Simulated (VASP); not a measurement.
# PbS (Fm-3m) in VASP: G0W0 quasiparticle levels with PBEsol

Aim: the G0W0 quasiparticle levels of PbS with PBEsol.

Everything below comes from runs of VASP 6.6.1. Logs are shortened: lines on timing, memory, paths and dates and some standing lists are left out, and cuts for length are marked.

## 1. The cell of the first run

It takes space group Fm-3m (No. 225, cubic). The conventional cell has a = 5.931 Å, b = 5.931 Å, c = 5.931 Å, α = 90.00°, β = 90.00°, γ = 90.00°. Within 3.9 Å of Pb (site symmetry m-3m) lie 6 S at 2.97 Å. Within 3.9 Å of S (site symmetry m-3m) lie 6 Pb at 2.97 Å.

## 2. G0W0 quasiparticle levels, PBEsol

The input, POSCAR:

```
PbS
1.0
    0.0000000000      2.9657500000      2.9657500000
    2.9657500000      0.0000000000      2.9657500000
    2.9657500000      2.9657500000      0.0000000000
Pb S
1 1
Direct
    0.0000000000      0.0000000000      0.0000000000
    0.5000000000      0.5000000000      0.5000000000
```

The input, INCAR.step1:

```
PREC     = Accurate       # precision mode
ENCUT    = 500            # plane-wave cutoff, eV
EDIFF    = 1E-8           # SCF threshold, eV
ISMEAR   = 0              # smearing method
SIGMA    = 0.01           # smearing width, eV
LREAL    = False          # projectors in reciprocal space
LASPH    = True           # aspherical terms in the spheres
NELM     = 60             # most SCF steps
ALGO     = Normal         # electronic algorithm
LWAVE    = True           # write WAVECAR
LCHARG   = False          # write CHGCAR
GGA      = PS             # functional
```

The input, INCAR.step2:

```
PREC     = Accurate       # precision mode
ENCUT    = 500            # plane-wave cutoff, eV
EDIFF    = 1E-8           # SCF threshold, eV
ISMEAR   = 0              # smearing method
SIGMA    = 0.01           # smearing width, eV
LREAL    = False          # projectors in reciprocal space
LASPH    = True           # aspherical terms in the spheres
NELM     = 1              # most SCF steps
ALGO     = Exact          # electronic algorithm
LWAVE    = True           # write WAVECAR
LCHARG   = False          # write CHGCAR
GGA      = PS             # functional
NBANDS   = 51             # bands
LOPTICS  = True           # frequency-dependent dielectric function
ISTART   = 1
```

The input, INCAR.step3:

```
PREC     = Accurate       # precision mode
ENCUT    = 500            # plane-wave cutoff, eV
EDIFF    = 1E-8           # SCF threshold, eV
ISMEAR   = 0              # smearing method
SIGMA    = 0.01           # smearing width, eV
LREAL    = False          # projectors in reciprocal space
LASPH    = True           # aspherical terms in the spheres
ALGO     = EVGW0          # electronic algorithm
LWAVE    = False          # write WAVECAR
LCHARG   = False          # write CHGCAR
GGA      = PS             # functional
NELMGW   = 1            
NBANDS   = 51             # bands
ENCUTGW  = 80.0           # cutoff of the response function
NOMEGA   = 48             # frequency points
PRECFOCK = Fast         
ISTART   = 1            
NBANDSGW = 19
```

The input, KPOINTS:

```
regular mesh
0
Gamma
  4 4 4
```

Potentials or basis: VASP PAW PBE potentials, release 64 (Pb_d_GW, S_GW).

Command:

```console
$ cat potpaw_PBE.64/Pb_d_GW/POTCAR potpaw_PBE.64/S_GW/POTCAR > POTCAR
$ cp INCAR.step1 INCAR
$ mpirun -np 1 vasp_std > vasp.out
$ cp INCAR.step2 INCAR
$ mpirun -np 1 vasp_std > vasp.out
$ cp INCAR.step3 INCAR
$ mpirun -np 1 vasp_std > vasp.out
```

OUTCAR:

```text
PREC = Accurate
   ENCUT = 500
   EDIFF = 1E-8
   ISMEAR = 0
   LREAL = False
   LASPH = True
   GGA = PS
   NELMGW = 1
   ENCUTGW = 80.0
   PRECFOCK = Fast
   ISTART = 1

 ion  position               nearest neighbor table
   1  0.000  0.000  0.000-
   2  0.500  0.500  0.500-

  LATTYP: Found a face centered cubic cell.
 ALAT       =     5.9315000000

  Lattice vectors:

 A1 = (   0.0000000000,   2.9657500000,   2.9657500000)
 A2 = (   2.9657500000,   0.0000000000,   2.9657500000)
 A3 = (   2.9657500000,   2.9657500000,   0.0000000000)

Analysis of symmetry for initial positions (statically):
=====================================================================
 Subroutine PRICEL returns:
 Original cell was already a primitive cell.

 Routine SETGRP: Setting up the symmetry group for a
 face centered cubic supercell.

 Subroutine GETGRP returns: Found 48 space group operations
 (whereof 48 operations were pure point group operations)
 out of a pool of 48 trial point group operations.

The static configuration has the point symmetry O_h .

Analysis of symmetry for dynamics (positions and initial velocities):
=====================================================================
 Subroutine PRICEL returns:
 Original cell was already a primitive cell.

 Routine SETGRP: Setting up the symmetry group for a
 face centered cubic supercell.

 Subroutine GETGRP returns: Found 48 space group operations
 (whereof 48 operations were pure point group operations)
 out of a pool of 48 trial point group operations.

The dynamic configuration has the point symmetry O_h .

 Subroutine INISYM returns: Found 48 space group operations
 (whereof 48 operations are pure point group operations),
 and found     1 'primitive' translations

----------------------------------------------------------------------------------------

                                     Primitive cell

  volume of cell :      52.1715

  direct lattice vectors                    reciprocal lattice vectors
     0.000000000  2.965750000  2.965750000    -0.168591419  0.168591419  0.168591419
     2.965750000  0.000000000  2.965750000     0.168591419 -0.168591419  0.168591419
     2.965750000  2.965750000  0.000000000     0.168591419  0.168591419 -0.168591419

  length of vectors
     4.194203873  4.194203873  4.194203873     0.292008903  0.292008903  0.292008903

  position of ions in fractional coordinates (direct lattice)
     0.000000000  0.000000000  0.000000000
     0.500000000  0.500000000  0.500000000

  ion indices of the primitive-cell ions
   primitive index   ion index
                 1           1
                 2           2

----------------------------------------------------------------------------------------

 KPOINTS: regular mesh

Automatic generation of k-mesh.
 Grid dimensions read from file:
 generate k-points for:    4    4    4

 Generating k-lattice:

  Cartesian coordinates                     Fractional coordinates (reciprocal lattice)
    -0.042147855  0.042147855  0.042147855     0.250000000  0.000000000  0.000000000
     0.042147855 -0.042147855  0.042147855     0.000000000  0.250000000  0.000000000
     0.042147855  0.042147855 -0.042147855     0.000000000  0.000000000  0.250000000

  Length of vectors
     0.073002226  0.073002226  0.073002226

  Shift w.r.t. Gamma in fractional coordinates (k-lattice)
     0.000000000  0.000000000  0.000000000

 Subroutine IBZKPT returns following result:
 ===========================================

 Found      8 irreducible k-points:

 Following reciprocal coordinates:
            Coordinates               Weight
  0.000000  0.000000  0.000000      1.000000
  0.250000  0.000000  0.000000      8.000000
  0.500000  0.000000  0.000000      4.000000
  0.250000  0.250000  0.000000      6.000000
  0.500000  0.250000  0.000000     24.000000
 -0.250000  0.250000  0.000000     12.000000
  0.500000  0.500000  0.000000      3.000000
 -0.250000  0.500000  0.250000      6.000000
   k-points           NKPTS =      8   k-points in BZ     NKDIM =     64   number of bands    NBANDS=     51
   number of dos      NEDOS =    301   number of ions     NIONS =      2
   total plane-waves  NPLWV =  32768
   dimension x,y,z NGX =    32 NGY =   32 NGZ =   32
   dimension x,y,z NGXF=    64 NGYF=   64 NGZF=   64
   ions per type =               1   1
   NGX,Y,Z   is equivalent  to a cutoff of  12.68, 12.68, 12.68 a.u.
   NGXF,Y,Z  is equivalent  to a cutoff of  25.37, 25.37, 25.37 a.u.
 SYSTEM =  unknown system
   PREC   = accura    normal or accurate (medium, high low for compatibility)
   ISTART =      1    job   : 0-new  1-cont  2-samecut
   ICHARG =      0    charge: 1-file 2-atom 10-const
   ISPIN  =      1    spin polarized calculation?
   LNONCOLLINEAR =      F non collinear calculations
   LSORBIT =      F    spin-orbit coupling
   LASPH  =      T    aspherical Exc in radial PAW
   ENCUT  =  500.0 eV  36.75 Ry    6.06 a.u.   7.65  7.65  7.65*2*pi/ulx,y,z
   NELM   =     60;   NELMIN=  2; NELMDL=  0     # of ELM steps
   EDIFF  = 0.1E-07   stopping-criterion for ELM
   LREAL  =      F    real-space projection
   EDIFFG = 0.1E-06   stopping-criterion for IOM
   NSW    =      0    number of steps for IOM
   IBRION =     -1    ionic relax: 0-MD 1-quasi-New 2-CG
   NFREE  =      0    steps in history (QN), initial steepest desc. (CG)
   ISIF   =      0    stress and relaxation
   ISYM   =      3    0-nonsym 1-usesym 2-fastsym
   POTIM  = 0.5000    time-step for ionic-motion
   TEBEG  =    0.0;   TEEND  =   0.0 temperature during run
   PSTRESS=    0.0 pullay stress
   NELECT =      22.0000    total number of electrons
   NUPDOWN=      -1.0000    fix difference up-down
   EMIN   =  10.00;   EMAX   =-10.00  energy-range for DOS
   EFERMI =   0.00;   METHOD = LEGACY
   ISMEAR =     0;   SIGMA  =   0.01  broadening in eV -4-tet -1-fermi 0-gaus
   EFERMI_NEDOS =   21; number of points for ismear=-14 and -15
   IALGO  =     38    algorithm
   IMIX   =      4    mixing-type and parameters
     AMIX     =   0.40;   BMIX     =  1.00
     AMIX_MAG =   1.60;   BMIX_MAG =  1.00
  volume/ion in A,a.u.               =      26.09       176.04
  Fermi-wavevector in a.u.,A,eV,Ry     =   1.227640  2.319904 20.505355  1.507101
  Thomas-Fermi vector in A             =   2.362596
   LORBIT       =      0    0 simple, 1 ext, 2 COOP (PROOUT), +10 PAW based schemes
   GGA     = PS    functional components
   LHFCALC =     T    Hartree Fock is set to
   PRECFOCK=fast      Normal, Fast or Accurate (Low or Medium for compatibility)
   ENCUT4O =  -1.0   cutoff for four orbital integrals eV
   NKREDX  =     1    reduce k-point grid by
   NKREDY  =     1    reduce k-point grid by
   NKREDZ  =     1    reduce k-point grid by
   AEXX    =    1.0000 exact exchange contribution
   HFSCREEN=    0.0000 screening length (either q_TF or 0.3 A-1)
   HFSCREENC=   0.0000 screening length for correlation (either q_TF or 0.3 A-1)
   ENCUTFOCK=  -1.0 apply spherical cutoff to Coloumb kernel
   IVDW    =     0    specifies the selected vdW correction
   LEPSILON=     F    determine dielectric tensor
   LRPA    =     F    only Hartree local field effects (RPA)
   LRPAFORCE           =     F    calculate RPA forces
   ENCUTGW             =  80.0    cutoff for response function in eV
   ENCUTGWSOFT         =  64.0    soft cutoff for Coulomb kernel in GW response function in eV
   ENCUTLF             =  -1.0    cutoff for local field effects
   NELMGW              =     1    number of iterations in solving QP/BSE equation
   NELMHF              =     1    number of iterations in the inner HF iteration
   NKREDLFX            =     1    NKREDLFY  =   1   NKREDLFZ  =   1
 non-spin polarized calculation
 Gauss-broadening in eV      SIGMA  =   0.01
  energy-cutoff  :      500.00
  volume of cell :       52.17
 maximum number of plane-waves:      1363
 NGX is ok and might be reduce to    32
  NGX = 18; NGY = 18; NGZ = 18
   NGX = 15   NGY = 15   NGZ = 15
 maximum number of plane-waves:        92
 NGX is ok and might be reduce to    14

 QP shifts <psi_nk| G(iteration)W_0 |psi_nk>: iteration 1
 for sc-GW calculations column KS-energies equals QP-energies in previous step
 and V_xc(KS)=  KS-energies - (<T + V_ion + V_H > + <T+V_H+V_ion>^1  + <V_x>^1)

 k-point   1 :       0.0000    0.0000    0.0000
  band No.  KS-energies  QP-energies   sigma(KS)   V_xc(KS)     V^pw_x(r,r')   Z            occupation Imag(sigma)

      1    -135.7851    -163.0694     -29.4270       5.3770     -36.1622       0.7839       2.0000       1.1874
      2     -13.0642     -21.4496     -20.3158      -9.8923     -25.2037       0.8045       2.0000       1.0951
      3     -13.0642     -21.4496     -20.3158      -9.8923     -25.2037       0.8045       2.0000       1.0951
      4     -13.0642     -21.4496     -20.3158      -9.8923     -25.2037       0.8045       2.0000       1.0951
      5     -13.0515     -21.4322     -20.3507      -9.9345     -25.3142       0.8046       2.0000       1.1222
      6     -13.0515     -21.4322     -20.3507      -9.9345     -25.3142       0.8046       2.0000       1.1222
[... 11 lines left out ...]
     18      12.0827      12.8697      -5.9764      -6.9038      -1.7872       0.8486       0.0000      -0.9058
     19      12.6450      13.7086      -8.9538     -10.2197      -5.1707       0.8402       0.0000      -0.8667

 k-point   2 :       0.2500    0.0000    0.0000
  band No.  KS-energies  QP-energies   sigma(KS)   V_xc(KS)     V^pw_x(r,r')   Z            occupation Imag(sigma)

      1    -135.7850    -163.0935     -29.4270       5.3782     -36.1622       0.7846       2.0000       1.1873
      2     -13.0703     -21.4470     -20.3247      -9.9225     -25.2717       0.8053       2.0000       1.1256
      3     -13.0703     -21.4470     -20.3247      -9.9225     -25.2717       0.8053       2.0000       1.1256
      4     -13.0623     -21.4499     -20.3133      -9.8917     -25.2021       0.8048       2.0000       1.0977
      5     -13.0377     -21.4414     -20.3564      -9.9110     -25.2679       0.8045       2.0000       1.1015
      6     -13.0377     -21.4414     -20.3564      -9.9110     -25.2679       0.8045       2.0000       1.1015
[... 11 lines left out ...]
     18      15.3558      16.4081      -7.2911      -8.5248      -2.9576       0.8529       0.0000      -1.1506
     19      15.6747      17.0456      -9.0355     -10.6476      -4.6914       0.8504       0.0000      -1.2486
[... 96 lines left out ...]
      1    -135.7847    -163.1366     -29.4269       5.3800     -36.1621       0.7858       2.0000       1.1873
      2     -13.2129     -21.2267     -20.0031     -10.0388     -25.1376       0.8043       2.0000       1.2706
      3     -13.0908     -21.4514     -20.2721      -9.8828     -25.1621       0.8047       2.0000       1.1015
      4     -13.0248     -21.4295     -20.3842      -9.9393     -25.3471       0.8047       2.0000       1.1200
      5     -13.0011     -21.4388     -20.3965      -9.9059     -25.2831       0.8043       2.0000       1.0870
      6     -13.0011     -21.4388     -20.3965      -9.9059     -25.2831       0.8043       2.0000       1.0870
[... 11 lines left out ...]
     18      15.7107      17.3916      -8.7123     -10.7136      -4.1942       0.8399       0.0000      -1.2182
     19      15.9816      17.0637      -8.3697      -9.6329      -4.0301       0.8566       0.0000      -1.1583

 k-point   8 :      -0.2500    0.5000    0.2500
  band No.  KS-energies  QP-energies   sigma(KS)   V_xc(KS)     V^pw_x(r,r')   Z            occupation Imag(sigma)

      1    -135.7848    -163.1311     -29.4269       5.3793     -36.1621       0.7857       2.0000       1.1873
      2     -13.1667     -21.2749     -20.0942     -10.0159     -25.1883       0.8045       2.0000       1.2342
      3     -13.0501     -21.4391     -20.3568      -9.9412     -25.3309       0.8054       2.0000       1.1374
      4     -13.0473     -21.4464     -20.3319      -9.8940     -25.2201       0.8047       2.0000       1.0947
      5     -13.0473     -21.4464     -20.3319      -9.8940     -25.2201       0.8047       2.0000       1.0947
      6     -13.0010     -21.4394     -20.3966      -9.9059     -25.2832       0.8044       2.0000       1.0870
[... 11 lines left out ...]
     18      15.6983      17.4003      -8.6943     -10.7211      -4.1797       0.8397       0.0000      -1.2120
     19      16.3520      17.9376      -9.3701     -11.2423      -4.9922       0.8469       0.0000      -1.2119
```

It took 4.1 min on 1 thread of Intel Xeon 8259CL, shared host; peak memory 0.57 GiB.

Results:

```yaml
Quasiparticle_gap: 1.13 eV
Least_direct_quasiparticle_gap: 1.13 eV
Band_gap_of_the_starting_levels_on_the_mesh: 0.25 eV
Least_direct_gap_of_the_starting_levels_on_the_mesh: 0.25 eV
```

Caveat: the k points lie up to 0.46 Å⁻¹ apart; screening cutoff and mesh are small and nothing is extrapolated, so the quasiparticle values aren't converged; spin-orbit coupling is left out, which moves the levels of the heavy elements.

Follow-up:

The output of the VASP run above holds a warning:

```
Automatic setting of frequency mesh for GW failed. Frequency mesh
properly not suitable for determining QP energies. Consider
increasing number of kpoints.
```

The frequency grid, with NOMEGA = 48 and OMEGAMAX left to VASP, is too coarse for a Kohn–Sham gap of 0.25 eV. The warning speaks of k-points, but it appears when OMEGAMAX/NOMEGA is more than about half the Kohn–Sham gap, and a denser frequency grid ends it on the same k mesh.

The run was repeated with these lines in the INCAR, and nothing else changed:

```
NOMEGA = 256
OMEGAMAX = 30
```

The warning no longer appears. A third run, with NOMEGA = 384, tests whether that is enough.

|  | first run | second run | third run |
| --- | --- | --- | --- |
| quasiparticle gap (eV) | 1.13 | 0.48 | 0.46 |

The coarse grid made the gap 0.65 eV wider than the second run's. Refining further moves it by only 0.02 eV, so about 0.46 eV is the value to keep from these settings. The k mesh, the bands and the response cutoff are unchanged, so this says nothing about their convergence.

All runs used VASP 6.6.1, the later ones in a build with local bug fixes that don't change this comparison. The second took 168 s on one core of an Intel Xeon Platinum 8375C, on a shared host.
